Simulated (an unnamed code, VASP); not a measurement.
# Te2Pt: VASP beside the unnamed code

One calculation is typed for both programs; each brings its own data sets. How far apart do they land? The cell is taken from a series of runs on this material, whose earlier steps may have relaxed, scaled, displaced or heated it; both programs get it as it stands.

Program: the unnamed code. Level of theory: plane waves, with VASP 6.6.1 beside it; LDA. Results are calculated unless marked as measured.

## 1. Set-up

The cell holds 3 atoms: 1 Pt and 2 Te. Cell: a = 3.937 Å, b = 3.997 Å, c = 30.424 Å, α = 90.0°, β = 90.0°, γ = 119.5°. Vacuum lies along c.

## 2. VASP: zone-centre phonons, LDA, pair 1

Second derivatives magnify differences that forces hide, and they need a tight electronic threshold.

Lines of VASP's logs that name or quote its potential files are left out.

Contents of INCAR:

```
SYSTEM = Te2Pt
PREC = Accurate
ENCUT = 500
EDIFF = 1E-08
NELM = 120
ISMEAR = 0
SIGMA = 0.01
LREAL = .FALSE.
ALGO = Normal
GGA = CA
NBANDS = 17
LASPH = .TRUE.
LORBIT = 11
LWAVE = .FALSE.
LCHARG = .FALSE.
ISIF = 2
LDIPOL = .TRUE.
IDIPOL = 3
DIPOL = 0.5 0.5 0.329
LVHAR = .TRUE.
IBRION = 8
GGA_COMPAT = .FALSE.
EFERMI = MIDGAP
NELMDL = -8
KPAR = 2
```

Contents of POSCAR:

```
Te2Pt
1.0
    3.9374991884      0.0000000000      0.0000000000
   -1.9687495942      3.4781738110      0.0000000000
    0.0000000000      0.0000000000     30.4240000000
Pt Te
1 2
Direct
    0.0000000000      0.0000000000      0.3286878780
    0.3313633016      0.6627266031      0.3731542178
    0.6686366984      0.3372733969      0.2842215382
```

Contents of KPOINTS:

```
Automatic mesh
0
Gamma
9 9 1
0 0 0
```

PAW data sets: Pt and Te (LDA family, release 64).

Run with:

```bash
> mpirun -np 2 vasp_std
```

Numbers of over 12 decimals in the logs are rounded to 6 here.

Log:

```text
[banner, memory and clock lines left out]
running    2 mpi-ranks, on    1 nodes
 distrk:  each k-point on    1 cores,    2 groups
 distr:  one band on    1 cores,    1 groups

 POSCAR found type information on POSCAR PtTe
 POSCAR found :  2 types and       3 ions
 LDA part: xc-table for (Slater(with rela. corr.)+CA(PZ))
 , standard interpolation
 POSCAR, INCAR and KPOINTS ok, starting setup
 FFT: planning ... GRIDC
 FFT: planning ... GRID_SOFT
 FFT: planning ... GRID
 WAVECAR not read
 entering main loop
       N       E                     dE             d eps       ncg     rms          rms(c)
DAV:   1     0.164148163388E+03    0.16415E+03   -0.62656E+03   850   0.852E+02
DAV:   2     0.265985001638E+01   -0.16149E+03   -0.15372E+03  1416   0.145E+02
DAV:   3    -0.162010123489E+02   -0.18861E+02   -0.18708E+02  1101   0.632E+01
DAV:   4    -0.165382058832E+02   -0.33719E+00   -0.33687E+00  1261   0.101E+01
DAV:   5    -0.165422979563E+02   -0.40921E-02   -0.40919E-02  1374   0.110E+00
DAV:   6    -0.165423632704E+02   -0.65314E-04   -0.65314E-04  1301   0.955E-02
DAV:   7    -0.165423653473E+02   -0.20769E-05   -0.20770E-05  1369   0.155E-02
DAV:   8    -0.165423654145E+02   -0.67176E-07   -0.67080E-07  1310   0.195E-03    0.126E+01
DAV:   9    -0.161227926541E+02    0.41957E+00   -0.26694E+00   892   0.140E+01    0.771E+00
DAV:  10    -0.160357704015E+02    0.87022E-01   -0.10550E+00  1005   0.941E+00    0.300E+00
DAV:  11    -0.159571513082E+02    0.78619E-01   -0.16064E-01  1085   0.383E+00    0.717E-01
DAV:  12    -0.159543834447E+02    0.27679E-02   -0.43206E-02  1066   0.151E+00    0.294E-01
DAV:  13    -0.159543782948E+02    0.51499E-05   -0.18589E-03  1138   0.314E-01    0.276E-01
DAV:  14    -0.159544754189E+02   -0.97124E-04   -0.10583E-04  1070   0.654E-02    0.103E-01
[...]
DAV:  25    -0.159546563374E+02   -0.49777E-06   -0.19636E-08   908   0.850E-04    0.580E-04
DAV:  26    -0.159546564773E+02   -0.13996E-06   -0.18753E-09   980   0.403E-04    0.341E-04
DAV:  27    -0.159546566545E+02   -0.17715E-06   -0.11418E-09   856   0.185E-04    0.505E-05
DAV:  28    -0.159546568006E+02   -0.14614E-06   -0.63811E-10   892   0.102E-04    0.329E-04
DAV:  29    -0.159546568342E+02   -0.33605E-07    0.12816E-10   899   0.461E-05    0.138E-04
DAV:  30    -0.159546568643E+02   -0.30110E-07    0.28808E-10   846   0.411E-05    0.419E-05
DAV:  31    -0.159546568772E+02   -0.12908E-07    0.34409E-10   806   0.322E-05    0.269E-05
DAV:  32    -0.159546568836E+02   -0.63771E-08    0.34687E-10   829   0.179E-05
   1 F= -.15954657E+02 E0= -.15954657E+02  d E =0.000000E+00
 Linear response reoptimize wavefunctions to high precision
DAV:   1    -0.159546568859E+02   -0.22872E-08    0.35153E-10   795   0.665E-06
DAV:   2    -0.159546568858E+02    0.84583E-10    0.35933E-10   822   0.209E-06
 Linear response DOF=           6
 Linear response progress:
  Degree of freedom:   1/  6
       N       E                     dE             d eps       ncg     rms          rms(c)
RMM:   1    -0.256637146828E+00   -0.25664E+00   -0.25512E-01  1549   0.330E+00
RMM:   2    -0.251449441689E+00    0.51877E-02   -0.68246E-03  1292   0.491E-01    0.187E-01
RMM:   3    -0.251378863176E+00    0.70579E-04   -0.34830E-04  1306   0.119E-01    0.113E-01
RMM:   4    -0.251859254418E+00   -0.48039E-03   -0.56947E-04  1358   0.130E-01    0.187E-02
RMM:   5    -0.251808188193E+00    0.51066E-04   -0.36675E-05  1363   0.374E-02    0.816E-03
RMM:   6    -0.251808628638E+00   -0.44044E-06   -0.42333E-06  1421   0.114E-02    0.216E-03
RMM:   7    -0.251797208606E+00    0.11420E-04   -0.57236E-07  1458   0.409E-03    0.155E-03
RMM:   8    -0.251790073809E+00    0.71348E-05   -0.89203E-08  1448   0.156E-03    0.538E-04
RMM:   9    -0.251786250897E+00    0.38229E-05   -0.18675E-08  1481   0.904E-04    0.242E-04
RMM:  10    -0.251786855967E+00   -0.60507E-06   -0.27527E-08  1457   0.467E-04    0.467E-05
RMM:  11    -0.251787252819E+00   -0.39685E-06   -0.34191E-08  1533   0.113E-04    0.124E-05
[...]
RMM:  14    -0.251787386814E+00    0.19009E-07   -0.70264E-09  1459   0.785E-06    0.137E-06
RMM:  15    -0.251787377779E+00    0.90350E-08   -0.30001E-09  1327   0.639E-06    0.346E-07
 first order change of Fermi-energy   0.19373E-02
 force on displaced ion       1 direction 1 : -13.503   0.000   0.000
 Linear response progress:
  Degree of freedom:   2/  6
       N       E                     dE             d eps       ncg     rms          rms(c)
RMM:   1    -0.256519589516E+00   -0.25652E+00   -0.25154E-01  1574   0.330E+00
RMM:   2    -0.251603112476E+00    0.49165E-02   -0.66880E-03  1291   0.487E-01    0.187E-01
RMM:   3    -0.251529214451E+00    0.73898E-04   -0.33830E-04  1315   0.117E-01    0.113E-01
RMM:   4    -0.251993936166E+00   -0.46472E-03   -0.54873E-04  1352   0.128E-01    0.185E-02
RMM:   5    -0.251944899686E+00    0.49036E-04   -0.33514E-05  1387   0.358E-02    0.839E-03
RMM:   6    -0.251939268057E+00    0.56316E-05   -0.63207E-06  1453   0.132E-02    0.271E-03
RMM:   7    -0.251934363345E+00    0.49047E-05   -0.79559E-07  1465   0.454E-03    0.168E-03
RMM:   8    -0.251927127891E+00    0.72355E-05   -0.24480E-08  1490   0.865E-04    0.102E-03
RMM:   9    -0.251920308749E+00    0.68191E-05   -0.36334E-08  1485   0.111E-03    0.158E-04
[...]
RMM:   8    -0.274614903594E+00   -0.92580E-05   -0.71203E-07  1534   0.367E-03    0.437E-03
RMM:   9    -0.274672577293E+00   -0.57674E-04   -0.72956E-06  1498   0.731E-03    0.224E-03
RMM:  10    -0.274694998262E+00   -0.22421E-04   -0.83797E-07  1536   0.257E-03    0.900E-04
RMM:  11    -0.274721718998E+00   -0.26721E-04   -0.13260E-06  1522   0.262E-03    0.418E-04
RMM:  12    -0.274727486835E+00   -0.57678E-05   -0.46845E-08  1588   0.103E-03    0.293E-04
RMM:  13    -0.274728871570E+00   -0.13847E-05    0.32905E-07  1567   0.122E-03    0.262E-04
RMM:  14    -0.274728958092E+00   -0.86523E-07   -0.11336E-06  1611   0.482E-04    0.139E-04
[...]
RMM:  19    -0.274724690688E+00    0.53036E-06    0.40934E-07  1599   0.578E-05    0.479E-06
RMM:  20    -0.274724666941E+00    0.23747E-07   -0.45280E-08  1564   0.171E-05    0.292E-06
RMM:  21    -0.274724678860E+00   -0.11918E-07   -0.86746E-08  1461   0.132E-05    0.129E-06
RMM:  22    -0.274724707246E+00   -0.28386E-07   -0.38343E-08  1429   0.836E-06    0.128E-06
RMM:  23    -0.274724766778E+00   -0.59533E-07   -0.12627E-08  1377   0.788E-06    0.143E-06
RMM:  24    -0.274724798355E+00   -0.31576E-07   -0.21106E-08  1289   0.641E-06    0.643E-07
RMM:  25    -0.274724826719E+00   -0.28364E-07   -0.70915E-09  1265   0.624E-06    0.340E-07
RMM:  26    -0.274724832850E+00   -0.61310E-08   -0.11251E-08  1030   0.564E-06    0.194E-07
 first order change of Fermi-energy   0.62771E-01
 force on displaced ion       1 direction 3 :  -0.000   0.248 -13.381
 Linear response progress:
  Degree of freedom:   4/  6
       N       E                     dE             d eps       ncg     rms          rms(c)
RMM:   1    -0.431824104826E-01   -0.43182E-01    0.34661E-02  3447   0.109E+00
RMM:   2    -0.426526238524E-01    0.52979E-03   -0.20882E-03  2323   0.236E-01    0.900E-02
RMM:   3    -0.425873378015E-01    0.65286E-04   -0.11859E-04  2328   0.622E-02    0.575E-02
RMM:   4    -0.425143894903E-01    0.72948E-04   -0.27070E-05  2398   0.296E-02    0.876E-03
RMM:   5    -0.425042491279E-01    0.10140E-04   -0.14084E-06  2469   0.727E-03    0.412E-03
RMM:   6    -0.424991166057E-01    0.51325E-05   -0.22589E-07  2489   0.254E-03    0.149E-03
RMM:   7    -0.424984698109E-01    0.64679E-06    0.47992E-08  2510   0.753E-04    0.631E-04
RMM:   8    -0.424982746320E-01    0.19518E-06    0.24301E-08  2505   0.355E-04    0.248E-04
RMM:   9    -0.424981672128E-01    0.10742E-06    0.52719E-08  2520   0.132E-04    0.483E-05
RMM:  10    -0.424981520037E-01    0.15209E-07    0.21282E-08  2534   0.549E-05    0.841E-06
RMM:  11    -0.424981541121E-01   -0.21084E-08    0.56600E-09  2569   0.178E-05    0.364E-06
 first order change of Fermi-energy  -0.12898E-02
 force on displaced ion       2 direction 1 :  -7.617  -0.000  -0.001
 Linear response progress:
  Degree of freedom:   5/  6
       N       E                     dE             d eps       ncg     rms          rms(c)
RMM:   1    -0.436109567278E-01   -0.43611E-01    0.35103E-02  2108   0.109E+00
RMM:   2    -0.429999498491E-01    0.61101E-03   -0.20921E-03  1414   0.240E-01    0.906E-02
RMM:   3    -0.429330101321E-01    0.66940E-04   -0.12219E-04  1409   0.637E-02    0.583E-02
RMM:   4    -0.428616022475E-01    0.71408E-04   -0.27464E-05  1457   0.298E-02    0.965E-03
RMM:   5    -0.428507701474E-01    0.10832E-04   -0.19486E-06  1512   0.765E-03    0.433E-03
RMM:   6    -0.428467324578E-01    0.40377E-05   -0.21006E-07  1512   0.274E-03    0.235E-03
RMM:   7    -0.428446130218E-01    0.21194E-05   -0.76037E-08  1515   0.123E-03    0.959E-04
RMM:   8    -0.428444150539E-01    0.19797E-06   -0.29348E-08  1529   0.532E-04    0.294E-04
RMM:   9    -0.428442905220E-01    0.12453E-06    0.75595E-09  1554   0.142E-04    0.712E-05
RMM:  10    -0.428442652812E-01    0.25241E-07    0.11767E-08  1545   0.572E-05    0.123E-05
RMM:  11    -0.428442755355E-01   -0.10254E-07   -0.54752E-09  1556   0.234E-05    0.494E-06
RMM:  12    -0.428442820126E-01   -0.64771E-08    0.30268E-09  1537   0.118E-05    0.313E-06
 first order change of Fermi-energy  -0.44684E+00
 force on displaced ion       2 direction 2 :  -0.000  -7.373   0.089
 Linear response progress:
  Degree of freedom:   6/  6
       N       E                     dE             d eps       ncg     rms          rms(c)
RMM:   1    -0.819058459425E-01   -0.81906E-01    0.91335E-03  2388   0.118E+00
RMM:   2    -0.737621243240E-01    0.81437E-02   -0.36292E-03  1508   0.328E-01    0.231E-01
RMM:   3    -0.711784598251E-01    0.25837E-02   -0.13605E-02  1570   0.408E-01    0.196E-01
RMM:   4    -0.696077270285E-01    0.15707E-02   -0.13118E-03  1450   0.150E-01    0.941E-02
RMM:   5    -0.695453297147E-01    0.62397E-04   -0.28272E-04  1510   0.682E-02    0.219E-02
RMM:   6    -0.696055405990E-01   -0.60211E-04   -0.58524E-06  1515   0.151E-02    0.170E-02
RMM:   7    -0.696954468412E-01   -0.89906E-04   -0.40009E-06  1530   0.871E-03    0.300E-03
RMM:   8    -0.697164719426E-01   -0.21025E-04   -0.30934E-07  1544   0.315E-03    0.219E-03
RMM:   9    -0.697528772725E-01   -0.36405E-04   -0.11801E-06  1481   0.347E-03    0.138E-03
RMM:  10    -0.697989149992E-01   -0.46038E-04   -0.15562E-06  1516   0.321E-03    0.966E-04
RMM:  11    -0.698033970307E-01   -0.44820E-05   -0.18453E-07  1530   0.729E-04    0.702E-04
RMM:  12    -0.698287765383E-01   -0.25380E-04   -0.10957E-06  1591   0.188E-03    0.353E-04
RMM:  13    -0.698286901874E-01    0.86351E-07   -0.98939E-07  1577   0.351E-04    0.258E-04
RMM:  14    -0.698317862104E-01   -0.30960E-05   -0.12201E-06  1647   0.108E-03    0.204E-04
[...]
RMM:  20    -0.698290760631E-01    0.12845E-06    0.23376E-08  1586   0.237E-05    0.104E-05
RMM:  21    -0.698290013044E-01    0.74759E-07    0.16693E-08  1598   0.223E-05    0.490E-06
RMM:  22    -0.698290126242E-01   -0.11320E-07   -0.58826E-09  1383   0.905E-06    0.348E-06
RMM:  23    -0.698290462366E-01   -0.33612E-07   -0.66595E-09  1444   0.116E-05    0.145E-06
RMM:  24    -0.698290883380E-01   -0.42101E-07    0.80802E-09  1362   0.783E-06    0.925E-07
RMM:  25    -0.698291326501E-01   -0.44312E-07    0.62059E-09  1350   0.754E-06    0.961E-07
RMM:  26    -0.698291524176E-01   -0.19768E-07    0.10351E-09  1100   0.682E-06    0.231E-07
RMM:  27    -0.698291600338E-01   -0.76161E-08    0.63062E-10  1102   0.682E-06    0.191E-07
 first order change of Fermi-energy   0.35590E+00
 force on displaced ion       2 direction 3 :   0.000   0.088  -9.443
 Linear response finished
```

OUTCAR, selected parts (step 2):

```text
ion  position               nearest neighbor table
   1  0.000  0.000  0.329-   3 2.66   2 2.66   3 2.66   2 2.66   3 2.67   2 2.67
   2  0.331  0.663  0.373-   1 2.66   1 2.66   1 2.67   3 3.53   3 3.53   3 3.58
   3  0.669  0.337  0.284-   1 2.66   1 2.66   1 2.67   2 3.53   2 3.53   2 3.58

  LATTYP: Found a base centered orthorhombic cell.
 ALAT       =     3.9374991884
 B/A-ratio  =     1.7666918237
 C/A-ratio  =     7.7267317514

 Subroutine GETGRP returns: Found  4 space group operations
 (whereof  2 operations were pure point group operations)

The static configuration has the point symmetry C_1h.
 The point group associated with its full space group is C_2h.

 Found     25 irreducible k-points:

   k-points           NKPTS =     25   k-points in BZ     NKDIM =     25   number of bands    NBANDS=     17

   dimension x,y,z NGX =    30 NGY =   30 NGZ =  224
   dimension x,y,z NGXF=    60 NGYF=   60 NGZF=  448

   ENCUT  =  500.0 eV  36.75 Ry    6.06 a.u.   7.18  7.29 55.47*2*pi/ulx,y,z

   NELECT =      22.0000    total number of electrons

 k-points in reciprocal lattice and weights: Automatic mesh
   0.00000000  0.00000000  0.00000000       0.012
   0.11111111  0.00000000  0.00000000       0.049
   0.22222222 -0.00000000  0.00000000       0.049
   0.33333333  0.00000000  0.00000000       0.049
   0.44444444 -0.00000000  0.00000000       0.049
   0.00000000  0.11111111  0.00000000       0.025
   0.11111111  0.11111111  0.00000000       0.049
   0.22222222  0.11111111  0.00000000       0.049
   0.33333333  0.11111111  0.00000000       0.049
[...]
0.00000000  0.44444444  0.00000000       0.025
   0.11111111  0.44444444  0.00000000       0.025

 dipolmoment           0.000000      0.000000      0.000000 electrons x Angstroem

 average (electrostatic) potential at core
       1 -77.2692       2 -97.9958       3 -97.9958

  Total       -0.2263729     -1.0845350      0.0792037      0.0000000     -0.0016103      0.0000000
  in kB       -0.8704561     -4.1702882      0.3045567      0.0000000     -0.0061921      0.0000000
  external PRESSURE =      -1.5787292 kB  Pullay stress =       0.0000000 kB

  energy-cutoff  :      500.00
  volume of cell :      416.67
      direct lattice vectors                 reciprocal lattice vectors
     3.937499188  0.000000000  0.000000000     0.253968306  0.143753598  0.000000000
    -1.968749594  3.478173811  0.000000000     0.000000000  0.287507196  0.000000000
     0.000000000  0.000000000 30.424000000     0.000000000  0.000000000  0.032868788

 POSITION                                       TOTAL-FORCE (eV/Angst)
 -----------------------------------------------------------------------------------
      0.00000      0.00000     10.00000         0.000000      0.000000      0.000000
      0.00000      2.30508     11.35284        -0.000000     -0.000642      0.034929
      1.96875      1.17310      8.64716         0.000000      0.000642     -0.034929
 -----------------------------------------------------------------------------------
    total drift:                               -0.000000     -0.000001      0.000002

 Eigenvectors and eigenvalues of the dynamical matrix
 ----------------------------------------------------

   1 f  =    5.524434 THz    34.711045 2PiTHz  184.275298 cm-1    22.847215 meV
             X         Y         Z           dx          dy          dz
      0.000000  0.000000 10.000000    -0.000000   -0.246981    0.702449
      0.000000  2.305078 11.352844     0.000000    0.152694   -0.446618
      1.968750  1.173095  8.647156     0.000000    0.152694   -0.446618

   2 f  =    5.462376 THz    34.321121 2PiTHz  182.205254 cm-1    22.590562 meV
             X         Y         Z           dx          dy          dz
      0.000000  0.000000 10.000000    -0.752961    0.000000   -0.000000
      0.000000  2.305078 11.352844     0.465323   -0.000000    0.000000
      1.968750  1.173095  8.647156     0.465323   -0.000000    0.000000

   3 f  =    5.358040 THz    33.665561 2PiTHz  178.724991 cm-1    22.159065 meV
             X         Y         Z           dx          dy          dz
      0.000000  0.000000 10.000000     0.000000    0.711089    0.243892
      0.000000  2.305078 11.352844    -0.000000   -0.439728   -0.155157
      1.968750  1.173095  8.647156    -0.000000   -0.439728   -0.155157

   4 f  =    4.756305 THz    29.884747 2PiTHz  158.653265 cm-1    19.670489 meV
             X         Y         Z           dx          dy          dz
      0.000000  0.000000 10.000000     0.000000    0.000000   -0.000000
      0.000000  2.305078 11.352844    -0.000000    0.009614   -0.707041
      1.968750  1.173095  8.647156     0.000000   -0.009614    0.707041

   5 f  =    4.031837 THz    25.332778 2PiTHz  134.487602 cm-1    16.674330 meV
             X         Y         Z           dx          dy          dz
      0.000000  0.000000 10.000000     0.000000    0.000000    0.000000
      0.000000  2.305078 11.352844     0.707107    0.000000   -0.000000
      1.968750  1.173095  8.647156    -0.707107   -0.000000    0.000000

   6 f  =    3.964446 THz    24.909346 2PiTHz  132.239671 cm-1    16.395622 meV
             X         Y         Z           dx          dy          dz
      0.000000  0.000000 10.000000     0.000000   -0.000000    0.000000
      0.000000  2.305078 11.352844     0.000000   -0.707041   -0.009614
      1.968750  1.173095  8.647156    -0.000000    0.707041    0.009614

   7 f/i=    0.000600 THz     0.003769 2PiTHz    0.020007 cm-1     0.002481 meV
             X         Y         Z           dx          dy          dz
      0.000000  0.000000 10.000000    -0.000000   -0.658293    0.001623
      0.000000  2.305078 11.352844    -0.000000   -0.532280    0.001314
      1.968750  1.173095  8.647156    -0.000000   -0.532280    0.001314

   8 f/i=    0.001055 THz     0.006629 2PiTHz    0.035190 cm-1     0.004363 meV
             X         Y         Z           dx          dy          dz
      0.000000  0.000000 10.000000     0.658065   -0.000000    0.000000
      0.000000  2.305078 11.352844     0.532424   -0.000000    0.000000
      1.968750  1.173095  8.647156     0.532424   -0.000000    0.000000

   9 f/i=    0.076767 THz     0.482342 2PiTHz    2.560675 cm-1     0.317483 meV
             X         Y         Z           dx          dy          dz
      0.000000  0.000000 10.000000     0.000000    0.001691    0.668640
      0.000000  2.305078 11.352844     0.000000    0.001271    0.525792
      1.968750  1.173095  8.647156     0.000000    0.001271    0.525792

 ELASTIC MODULI CONTR FROM IONIC RELAXATION (kBar)
 Direction    XX          YY          ZZ          XY          YZ          ZX
 --------------------------------------------------------------------------------
 XX        -138.5726    -76.3635   -133.5217      0.0000     62.3621     -0.0000
 YY         -76.3635   -126.6425   -130.9072     -0.0000    -53.3355      0.0000
 ZZ        -133.5217   -130.9072   -167.5193      0.0000      0.6326     -0.0000
 XY           0.0000     -0.0000      0.0000    -34.0161     -0.0000     60.1562
 YZ          62.3621    -53.3355      0.6326     -0.0000   -119.0239      0.0000
 ZX          -0.0000      0.0000     -0.0000     60.1562      0.0000   -106.3839
 --------------------------------------------------------------------------------

 vacuum level on the upper side and lower side of the slab         2.316         2.316
```

The gap is read on the k-mesh alone, so it is an upper bound where the band edges lie off the mesh. Energies printed during the response cycles are not total energies of the cell.

## Rerun: the dipole correction in a response run

The input of VASP's phonon run in step 2 combines linear response (IBRION = 8) with the dipole correction (LDIPOL). VASP doesn't warn of that, but in this version the combination can spoil the modes that move atoms along the normal.

The rerun leaves the dipole correction out. Changes to INCAR:

```diff
-LDIPOL = .TRUE.
-IDIPOL = 3
-DIPOL = 0.5 0.5 0.329
-LVHAR = .TRUE.
-KPAR = 2
+KPAR = 8
```

KPAR shares the k points among the ranks. Before and after:

| run | LDIPOL |
| --- | --- |
| first run | on |
| rerun | off |
| finite displacements | on |

The modes in cm⁻¹, with imaginary ones negative and each column sorted, so that a row need not be the same vibration throughout:

| no. | first run | rerun | finite displacements |
| --- | --- | --- | --- |
| 1 | -2.6 | 0.0 | 0.0 |
| 2 | 0.0 | 0.0 | 0.0 |
| 3 | 0.0 | 0.0 | 0.0 |
| 4 | 132.2 | 132.2 | 132.3 |
| 5 | 134.5 | 134.5 | 134.5 |
| 6 | 158.7 | 158.6 | 158.6 |
| 7 | 178.7 | 178.7 | 178.7 |
| 8 | 182.2 | 182.2 | 182.2 |
| 9 | 184.3 | 184.3 | 184.3 |

Finite displacements (IBRION = 6) are an independent check, and do work with the dipole correction. Row by row, the rerun and that check differ by at most 0.1 cm⁻¹. The first run was on 2 MPI ranks of Intel Xeon 6975P-C (Granite Rapids), shared host. The new runs used another build of VASP 6.6.1, on 8 MPI ranks of AMD EPYC (Zen 3) in a virtual machine, shared host.

Row by row, the first run and the rerun differ by at most 2.6 cm⁻¹. The other numbers above are still those of the first settings.

[end of part 1 of 2]

[Lines on the potential files, build, host, timing and source positions are cut from VASP's logs without a mark.]

[Logs are printed without paths, hosts, clocks, repeated set-up lines and the standing remarks that a program may print on its own settings, such as how far it seeks lower states.]

[Hosts, paths, dates, database ids (printed as entryN), source tags and the programs' standing remarks are cut or masked in the printed files.]

[VASP runs that did not converge can be left out without a line of their own.]
